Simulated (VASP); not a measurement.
# CdS (Fm-3m) in VASP: settings compared

CdS is run at these levels: PBE, PBEsol; tasks: G0W0 quasiparticle levels, vibrations by perturbation theory, dielectric tensor.

All numbers are computed with VASP 6.6.1; they aren't measurements. Logs are shortened: lines on timing, memory, paths and dates and some standing lists are left out, and cuts for length are marked.

**1. The cell of the first run**

It takes space group Fm-3m (No. 225, cubic). Conventional cell: a = 5.454 Å, b = 5.454 Å, c = 5.454 Å, α = 90.00°, β = 90.00°, γ = 90.00°. Cd (site symmetry m-3m) has 6 S at 2.73 Å within 3.6 Å. S (site symmetry m-3m) has 6 Cd at 2.73 Å within 3.6 Å.

**2. G0W0 quasiparticle levels, PBE**

POSCAR

```
CdS
1.0
    0.0000000000      2.7267765870      2.7267765870
    2.7267765870      0.0000000000      2.7267765870
    2.7267765870      2.7267765870      0.0000000000
Cd S
1 1
Direct
    0.0000000000      0.0000000000      0.0000000000
    0.5000000000      0.5000000000      0.5000000000
```

INCAR.step1

```
SYSTEM = CdS
PREC = Accurate
ENCUT = 500
EDIFF = 1E-8
ISMEAR = 0
SIGMA = 0.01
LREAL = .False.
LASPH = .True.
NELM = 60
ALGO = Normal
LWAVE = .True.
LCHARG = .False.
GGA = PE
```

INCAR.step2

```
SYSTEM = CdS
PREC = Accurate
ENCUT = 500
EDIFF = 1E-8
ISMEAR = 0
SIGMA = 0.01
LREAL = .False.
LASPH = .True.
NELM = 1
ALGO = Exact
LWAVE = .True.
LCHARG = .False.
GGA = PE
NBANDS = 130
LOPTICS = .True.
ISTART = 1
```

INCAR.step3

```
SYSTEM = CdS
PREC = Accurate
ENCUT = 500
EDIFF = 1E-8
ISMEAR = 0
SIGMA = 0.01
LREAL = .False.
LASPH = .True.
ALGO = EVGW0
LWAVE = .False.
LCHARG = .False.
GGA = PE
NELMGW = 1
NBANDS = 130
ENCUTGW = 120.0
NOMEGA = 96
PRECFOCK = Fast
ISTART = 1
NBANDSGW = 17
OMEGAMAX = 20
```

KPOINTS

```
regular mesh
0
Gamma
  4 4 4
  0 0 0
```

Potentials or basis: VASP PAW PBE potentials, release 64 (Cd_GW, S_GW).

Command:

```
cat potpaw_PBE.64/Cd_GW/POTCAR potpaw_PBE.64/S_GW/POTCAR > POTCAR
cp INCAR.step1 INCAR
mpirun -np 1 vasp_std > vasp.out
cp INCAR.step2 INCAR
mpirun -np 1 vasp_std > vasp.out
cp INCAR.step3 INCAR
mpirun -np 1 vasp_std > vasp.out
```

OUTCAR:

```text
SYSTEM = CdS
   PREC = Accurate
   ENCUT = 500
   EDIFF = 1E-8
   ISMEAR = 0
   LREAL = .False.
   LASPH = .True.
   GGA = PE
   NELMGW = 1
   ENCUTGW = 120.0
   PRECFOCK = Fast
   ISTART = 1

 ion  position               nearest neighbor table
   1  0.000  0.000  0.000-   2 2.73   2 2.73   2 2.73   2 2.73   2 2.73   2 2.73
   2  0.500  0.500  0.500-   1 2.73   1 2.73   1 2.73   1 2.73   1 2.73   1 2.73

  LATTYP: Found a face centered cubic cell.
 ALAT       =     5.4535531740

  Lattice vectors:

 A1 = (   0.0000000000,   2.7267765870,   2.7267765870)
 A2 = (   2.7267765870,   0.0000000000,   2.7267765870)
 A3 = (   2.7267765870,   2.7267765870,   0.0000000000)

Analysis of symmetry for initial positions (statically):
=====================================================================
 Subroutine PRICEL returns:
 Original cell was already a primitive cell.

 Routine SETGRP: Setting up the symmetry group for a
 face centered cubic supercell.

 Subroutine GETGRP returns: Found 48 space group operations
 (whereof 48 operations were pure point group operations)
 out of a pool of 48 trial point group operations.

The static configuration has the point symmetry O_h .

Analysis of symmetry for dynamics (positions and initial velocities):
=====================================================================
 Subroutine PRICEL returns:
 Original cell was already a primitive cell.

 Routine SETGRP: Setting up the symmetry group for a
 face centered cubic supercell.

 Subroutine GETGRP returns: Found 48 space group operations
 (whereof 48 operations were pure point group operations)
 out of a pool of 48 trial point group operations.

The dynamic configuration has the point symmetry O_h .

 Subroutine INISYM returns: Found 48 space group operations
 (whereof 48 operations are pure point group operations),
 and found     1 'primitive' translations

----------------------------------------------------------------------------------------

                                     Primitive cell

  volume of cell :      40.5489

  direct lattice vectors                    reciprocal lattice vectors
     0.000000000  2.726776587  2.726776587    -0.183366691  0.183366691  0.183366691
     2.726776587  0.000000000  2.726776587     0.183366691 -0.183366691  0.183366691
     2.726776587  2.726776587  0.000000000     0.183366691  0.183366691 -0.183366691

  length of vectors
     3.856244431  3.856244431  3.856244431     0.317600425  0.317600425  0.317600425

  position of ions in fractional coordinates (direct lattice)
     0.000000000  0.000000000  0.000000000
     0.500000000  0.500000000  0.500000000

  ion indices of the primitive-cell ions
   primitive index   ion index
                 1           1
                 2           2

----------------------------------------------------------------------------------------

 KPOINTS: regular mesh

Automatic generation of k-mesh.
 Grid dimensions read from file:
 generate k-points for:    4    4    4

 Generating k-lattice:

  Cartesian coordinates                     Fractional coordinates (reciprocal lattice)
    -0.045841673  0.045841673  0.045841673     0.250000000  0.000000000  0.000000000
     0.045841673 -0.045841673  0.045841673     0.000000000  0.250000000  0.000000000
     0.045841673  0.045841673 -0.045841673     0.000000000  0.000000000  0.250000000

  Length of vectors
     0.079400106  0.079400106  0.079400106

  Shift w.r.t. Gamma in fractional coordinates (k-lattice)
     0.000000000  0.000000000  0.000000000

 Subroutine IBZKPT returns following result:
 ===========================================

 Found      8 irreducible k-points:

 Following reciprocal coordinates:
            Coordinates               Weight
  0.000000  0.000000  0.000000      1.000000
  0.250000  0.000000  0.000000      8.000000
  0.500000  0.000000  0.000000      4.000000
  0.250000  0.250000  0.000000      6.000000
  0.500000  0.250000  0.000000     24.000000
 -0.250000  0.250000  0.000000     12.000000
  0.500000  0.500000  0.000000      3.000000
 -0.250000  0.500000  0.250000      6.000000
   k-points           NKPTS =      8   k-points in BZ     NKDIM =     64   number of bands    NBANDS=    130
   number of dos      NEDOS =    301   number of ions     NIONS =      2
   total plane-waves  NPLWV =  21952
   dimension x,y,z NGX =    28 NGY =   28 NGZ =   28
   dimension x,y,z NGXF=    56 NGYF=   56 NGZF=   56
   ions per type =               1   1
   NGX,Y,Z   is equivalent  to a cutoff of  12.07, 12.07, 12.07 a.u.
   NGXF,Y,Z  is equivalent  to a cutoff of  24.14, 24.14, 24.14 a.u.
 SYSTEM =  CdS
   PREC   = accura    normal or accurate (medium, high low for compatibility)
   ISTART =      1    job   : 0-new  1-cont  2-samecut
   ICHARG =      0    charge: 1-file 2-atom 10-const
   ISPIN  =      1    spin polarized calculation?
   LNONCOLLINEAR =      F non collinear calculations
   LSORBIT =      F    spin-orbit coupling
   LASPH  =      T    aspherical Exc in radial PAW
   ENCUT  =  500.0 eV  36.75 Ry    6.06 a.u.   7.03  7.03  7.03*2*pi/ulx,y,z
   NELM   =     60;   NELMIN=  2; NELMDL=  0     # of ELM steps
   EDIFF  = 0.1E-07   stopping-criterion for ELM
   LREAL  =      F    real-space projection
   EDIFFG = 0.1E-06   stopping-criterion for IOM
   NSW    =      0    number of steps for IOM
   IBRION =     -1    ionic relax: 0-MD 1-quasi-New 2-CG
   NFREE  =      0    steps in history (QN), initial steepest desc. (CG)
   ISIF   =      0    stress and relaxation
   ISYM   =      3    0-nonsym 1-usesym 2-fastsym
   POTIM  = 0.5000    time-step for ionic-motion
   TEBEG  =    0.0;   TEEND  =   0.0 temperature during run
   PSTRESS=    0.0 pullay stress
   NELECT =      18.0000    total number of electrons
   NUPDOWN=      -1.0000    fix difference up-down
   EMIN   =  10.00;   EMAX   =-10.00  energy-range for DOS
   EFERMI =   0.00;   METHOD = LEGACY
   ISMEAR =     0;   SIGMA  =   0.01  broadening in eV -4-tet -1-fermi 0-gaus
   EFERMI_NEDOS =   21; number of points for ismear=-14 and -15
   IALGO  =     38    algorithm
   IMIX   =      4    mixing-type and parameters
     AMIX     =   0.40;   BMIX     =  1.00
     AMIX_MAG =   1.60;   BMIX_MAG =  1.00
  volume/ion in A,a.u.               =      20.27       136.82
  Fermi-wavevector in a.u.,A,eV,Ry     =   1.248838  2.359962 21.219597  1.559596
  Thomas-Fermi vector in A             =   2.382906
   LORBIT       =      0    0 simple, 1 ext, 2 COOP (PROOUT), +10 PAW based schemes
   GGA     = PE    functional components
   LHFCALC =     T    Hartree Fock is set to
   PRECFOCK=fast      Normal, Fast or Accurate (Low or Medium for compatibility)
   ENCUT4O =  -1.0   cutoff for four orbital integrals eV
   NKREDX  =     1    reduce k-point grid by
   NKREDY  =     1    reduce k-point grid by
   NKREDZ  =     1    reduce k-point grid by
   AEXX    =    1.0000 exact exchange contribution
   HFSCREEN=    0.0000 screening length (either q_TF or 0.3 A-1)
   HFSCREENC=   0.0000 screening length for correlation (either q_TF or 0.3 A-1)
   ENCUTFOCK=  -1.0 apply spherical cutoff to Coloumb kernel
   IVDW    =     0    specifies the selected vdW correction
   LEPSILON=     F    determine dielectric tensor
   LRPA    =     F    only Hartree local field effects (RPA)
   LRPAFORCE           =     F    calculate RPA forces
   ENCUTGW             = 120.0    cutoff for response function in eV
   ENCUTGWSOFT         =  96.0    soft cutoff for Coulomb kernel in GW response function in eV
   ENCUTLF             =  -1.0    cutoff for local field effects
   NELMGW              =     1    number of iterations in solving QP/BSE equation
   NELMHF              =     1    number of iterations in the inner HF iteration
   NKREDLFX            =     1    NKREDLFY  =   1   NKREDLFZ  =   1
 non-spin polarized calculation
 Gauss-broadening in eV      SIGMA  =   0.01
  energy-cutoff  :      500.00
  volume of cell :       40.55
 maximum number of plane-waves:      1056
  NGX = 16; NGY = 16; NGZ = 16
   NGX = 13   NGY = 13   NGZ = 13
 maximum number of plane-waves:       126
 NGX is ok and might be reduce to    14

 QP shifts <psi_nk| G(iteration)W_0 |psi_nk>: iteration 1
 for sc-GW calculations column KS-energies equals QP-energies in previous step
 and V_xc(KS)=  KS-energies - (<T + V_ion + V_H > + <T+V_H+V_ion>^1  + <V_x>^1)

 k-point   1 :       0.0000    0.0000    0.0000
  band No.  KS-energies  QP-energies   sigma(KS)   V_xc(KS)     V^pw_x(r,r')   Z            occupation Imag(sigma)

      1      -8.1793      -8.4866     -13.1823     -12.6969     -20.7023       0.6330       2.0000       1.1436
      2      -3.0167      -4.8146     -17.8845     -15.3627     -23.1148       0.7129       2.0000       0.1274
      3      -3.0167      -4.8146     -17.8845     -15.3627     -23.1148       0.7129       2.0000       0.1274
      4      -3.0167      -4.8146     -17.8845     -15.3627     -23.1148       0.7129       2.0000       0.1274
      5      -3.0144      -4.8248     -18.0163     -15.5048     -23.3802       0.7209       2.0000       0.1919
      6      -3.0144      -4.8248     -18.0163     -15.5048     -23.3802       0.7209       2.0000       0.1919
[... 9 lines left out ...]
     16      16.1348      16.3333     -10.0069     -10.2699      -3.7267       0.7544       0.0000      -0.4272
     17      16.1348      16.3333     -10.0069     -10.2699      -3.7267       0.7544       0.0000      -0.4272

 k-point   2 :       0.2500    0.0000    0.0000
  band No.  KS-energies  QP-energies   sigma(KS)   V_xc(KS)     V^pw_x(r,r')   Z            occupation Imag(sigma)

      1      -7.6755      -7.9658     -13.4295     -12.9726     -20.8170       0.6354       2.0000       1.0772
      2      -3.1754      -4.9221     -17.7625     -15.3084     -23.1530       0.7117       2.0000       0.1946
      3      -3.1754      -4.9221     -17.7625     -15.3084     -23.1530       0.7117       2.0000       0.1946
      4      -3.0893      -4.8554     -17.6538     -15.1763     -22.8791       0.7129       2.0000       0.1445
      5      -2.9127      -4.7252     -18.0248     -15.4940     -23.2721       0.7162       2.0000       0.1343
      6      -2.9127      -4.7252     -18.0248     -15.4940     -23.2721       0.7162       2.0000       0.1343
[... 9 lines left out ...]
     16      15.5404      15.5627      -9.1178      -9.1467      -3.2994       0.7726       0.0000      -0.3279
     17      20.3642      20.3967      -8.9882      -9.0301      -2.8201       0.7769       0.0000      -0.5528

 k-point   3 :       0.5000    0.0000    0.0000
  band No.  KS-energies  QP-energies   sigma(KS)   V_xc(KS)     V^pw_x(r,r')   Z            occupation Imag(sigma)

      1      -7.0146      -7.2331     -13.8137     -13.4715     -21.1220       0.6385       2.0000       0.9969
      2      -3.3259      -5.0329     -17.5712     -15.1566     -22.9962       0.7069       2.0000       0.2095
      3      -3.3259      -5.0329     -17.5712     -15.1566     -22.9962       0.7069       2.0000       0.2095
      4      -3.2827      -4.9397     -16.9028     -14.5701     -22.0857       0.7103       2.0000       0.1986
      5      -2.8059      -4.6321     -18.1574     -15.6126     -23.4018       0.7176       2.0000       0.1326
      6      -2.8059      -4.6321     -18.1574     -15.6126     -23.4018       0.7176       2.0000       0.1326
[... 9 lines left out ...]
     16      17.3648      17.7951     -10.6792     -11.2532      -4.7155       0.7496       0.0000      -0.3602
     17      19.6397      19.9966     -10.4134     -10.8815      -3.9825       0.7624       0.0000      -0.6099

 k-point   4 :       0.2500    0.2500    0.0000
  band No.  KS-energies  QP-energies   sigma(KS)   V_xc(KS)     V^pw_x(r,r')   Z            occupation Imag(sigma)

      1      -7.6140      -7.9130     -13.5521     -13.0967     -20.9564       0.6566       2.0000       1.0833
      2      -3.1582      -4.8176     -17.3860     -15.0487     -22.7630       0.7100       2.0000       0.2304
      3      -3.0974      -4.8842     -17.7540     -15.2438     -22.9781       0.7118       2.0000       0.1288
      4      -2.9586      -4.7768     -18.0734     -15.5601     -23.4451       0.7235       2.0000       0.1920
      5      -2.9022      -4.7099     -17.9903     -15.4645     -23.2217       0.7157       2.0000       0.1308
      6      -2.9022      -4.7099     -17.9903     -15.4645     -23.2217       0.7157       2.0000       0.1308
[... 37 lines left out ...]
      2      -3.2631      -4.9667     -17.6555     -15.2366     -23.0949       0.7043       2.0000       0.2118
      3      -3.2138      -4.8801     -17.2463     -14.8855     -22.5268       0.7058       2.0000       0.2009
      4      -3.0426      -4.8140     -17.7018     -15.2153     -22.9260       0.7124       2.0000       0.1419
      5      -2.8662      -4.6828     -18.0650     -15.5272     -23.2948       0.7158       2.0000       0.1259
      6      -2.7292      -4.5202     -18.1249     -15.6416     -23.4140       0.7212       2.0000       0.1634
[... 9 lines left out ...]
     16      19.0665      19.2456      -9.8158     -10.0470      -3.3724       0.7746       0.0000      -0.6457
     17      20.0651      20.3441     -10.2146     -10.5818      -3.7920       0.7597       0.0000      -0.6543

 k-point   7 :       0.5000    0.5000    0.0000
  band No.  KS-energies  QP-energies   sigma(KS)   V_xc(KS)     V^pw_x(r,r')   Z            occupation Imag(sigma)

      1      -7.2628      -7.6352     -14.2347     -13.6590     -21.5623       0.6468       2.0000       0.9322
      2      -3.1782      -4.9500     -17.6224     -15.1263     -22.8428       0.7098       2.0000       0.1312
      3      -2.9023      -4.7234     -18.1364     -15.6163     -23.5099       0.7226       2.0000       0.1907
      4      -2.7389      -4.5689     -18.2113     -15.6635     -23.4462       0.7183       2.0000       0.1258
      5      -2.7389      -4.5689     -18.2113     -15.6635     -23.4462       0.7183       2.0000       0.1258
      6      -2.0248      -3.6114     -18.0701     -15.8781     -23.3276       0.7238       2.0000       0.2079
[... 9 lines left out ...]
     16      19.0861      19.5062     -11.0321     -11.6064      -4.5866       0.7316       0.0000      -0.4946
     17      19.0861      19.5062     -11.0321     -11.6064      -4.5866       0.7316       0.0000      -0.4946

 k-point   8 :      -0.2500    0.5000    0.2500
  band No.  KS-energies  QP-energies   sigma(KS)   V_xc(KS)     V^pw_x(r,r')   Z            occupation Imag(sigma)

      1      -7.1055      -7.4485     -14.2342     -13.7081     -21.5391       0.6518       2.0000       0.9362
      2      -3.1578      -4.8850     -17.7202     -15.2944     -23.1352       0.7120       2.0000       0.2122
      3      -3.0151      -4.7952     -17.7368     -15.2447     -22.9548       0.7143       2.0000       0.1401
      4      -3.0151      -4.7952     -17.7368     -15.2447     -22.9548       0.7143       2.0000       0.1401
      5      -2.7388      -4.5711     -18.2117     -15.6638     -23.4468       0.7191       2.0000       0.1257
      6      -2.2179      -3.8428     -18.0689     -15.8251     -23.3670       0.7241       2.0000       0.2068
[... 9 lines left out ...]
     16      19.0595      19.4818     -11.0056     -11.5714      -4.5657       0.7463       0.0000      -0.5015
     17      20.4680      20.8797     -11.1725     -11.7266      -4.7181       0.7429       0.0000      -0.7098
```

Run time: 2.6 min. Hardware: 1 thread of AMD EPYC 9R45 (Zen 5), shared host; peak memory 0.36 GiB.

What came out:

| Property | Result |
| --- | --- |
| Quasiparticle gap | 0.81 eV |
| Least direct quasiparticle gap | 2.33 eV |
| Band gap of the starting levels on the mesh | 0.21 eV |
| Least direct gap of the starting levels on the mesh | 1.72 eV |

Caveat: the k points lie up to 0.50 Å⁻¹ apart; screening cutoff and mesh are small and nothing is extrapolated, so the quasiparticle values aren't converged; the structure was generated, so it needn't be the stable form of CdS.

(Continued in part 2 of 2.)

Follow-up:

The output of one of the VASP runs behind these results (CdS, GW on PBE, 4×4×4 mesh) holds a warning:

```
Automatic setting of frequency mesh for GW failed. Frequency mesh
properly not suitable for determining QP energies. Consider
increasing number of kpoints.
```

The frequency grid, with NOMEGA = 96 and OMEGAMAX = 20, is too coarse for a Kohn–Sham gap of 0.21 eV. The warning speaks of k-points, but it appears when OMEGAMAX/NOMEGA is more than about half the Kohn–Sham gap, and a denser frequency grid ends it on the same k mesh.

So the calculation was run again with this line in the INCAR, all else as before:

```
NOMEGA = 208
```

The warning no longer appears. A third run, with NOMEGA = 320, tests whether that is enough.

|  | first run | second run | third run |
| --- | --- | --- | --- |
| quasiparticle gap (eV) | 0.81 | 0.82 | 0.84 |
| least direct quasiparticle gap (eV) | 2.33 | 2.33 | 2.35 |

Here the coarse grid did little harm: the three values of the gap lie within 0.03 eV, and those of the direct gap within 0.02 eV. That could only be known by checking. The k mesh, the bands and the response cutoff are unchanged, so this says nothing about their convergence.

All runs used VASP 6.6.1, the later ones in a build with local bug fixes that don't change this comparison. The second took 189 s on one core of an Intel Xeon Platinum 8259CL, on a shared host.
